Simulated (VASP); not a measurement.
CS3:

```
CELL_PARAMETERS angstrom
-2.75781 2.75781 2.75781
2.75781 -2.75781 2.75781
2.75781 2.75781 -2.75781
ATOMIC_POSITIONS crystal
C 0.00000 0.00000 0.00000
S 0.00000 0.50000 0.50000
S 0.50000 0.00000 0.50000
S 0.50000 0.50000 0.00000
```

- Program: VASP 6.6.1
- Task: relaxation of cell and atoms
- Functional: PBE
- Dispersion: D3(BJ)
- Potentials or basis: VASP PAW PBE potentials, release 64 (C, S)
- Cutoff: 600 eV
- k mesh: 4 × 4 × 4
- Occupations: gaussian, width 0.1 eV
- Spin: collinear spin, ferromagnetic start
- Starting moments: [1.0, 0.0, 0.0, 0.0] μB

At the start: pressure -17.1 GPa; volume 20.97 Å³/atom.

Task: Where does the relaxation end?

Result: Over 8 steps the energy falls by 591.6 meV/atom and the volume is 13.22 Å³/atom (-37.0 %); space group Im-3m (No. 229, to 0.05 Å); moment 0.00 μB per cell.

Step by step:
```tsv
step	energy change (eV)	largest force (eV/Å)	pressure (GPa)	volume (Å³)
1	0.0000	0.0000	-17.13	83.90
2	-2.1594	0.0000	-9.41	59.50
3	-2.3469	0.0000	4.74	51.45
4	-2.3605	0.0000	-1.90	53.81
5	-2.3659	0.0000	-0.50	53.11
6	-2.3655	0.0000	0.80	52.59
7	-2.3659	0.0000	-0.53	53.12
8	-2.3663	0.0000	0.00	52.89
```

Final structure:
```xyz
4
Lattice="-2.3647 2.3647 2.3647 2.3647 -2.3647 2.3647 2.3647 2.3647 -2.3647" Properties=species:S:1:pos:R:3 pbc="T T T"
C     0.0000    0.0000    0.0000
S     2.3647    0.0000    0.0000
S     0.0000    2.3647    0.0000
S     0.0000    0.0000    2.3647
```

Caveat: the k points lie up to 0.47 Å⁻¹ apart in the final cell; the volume moved by over 15 % at a fixed basis, so the end points are rough.

Cost: the PBE+D3(BJ) cell relaxation behind this (4 atoms in its input) needed 1.7 min (wall time) on one MPI rank of Intel Xeon 6975P-C (Granite Rapids). Command: `mpirun -np 1 vasp_std > vasp.out`. The host was shared, so the time is rough.

Refining the calculation:

The output of the VASP run above holds a warning:

```
Your highest band is occupied at some k-points! Unless you are
performing a calculation for an insulator or semiconductor, without
unoccupied bands, you have included TOO FEW BANDS!! Please increase
the parameter NBANDS in file INCAR to ensure that the highest band
is unoccupied at all k-points. It is always recommended to include
a few unoccupied bands to accelerate the convergence of
molecular-dynamics runs (even for insulators or semiconductors),
since the presence of unoccupied bands improves wavefunction
prediction and helps to suppress 'band-crossings'.
```

With 16 bands the highest one wasn't always empty. A run without an empty band can't tell whether further states should be occupied, and if they should, its results are off.

The run was repeated with this line in the INCAR, all else as before:

```
NBANDS = 23
```

The warning no longer appears.

|  | first run | second run |
| --- | --- | --- |
| relaxed volume per atom (Å³) | 13.22 | 13.22 |

Here the values hardly move, which could only be known by checking.

Both runs used VASP 6.6.1, the later one in a build with local bug fixes. The second took 223 s on one core of an Intel Xeon Platinum 8375C, on a shared host.
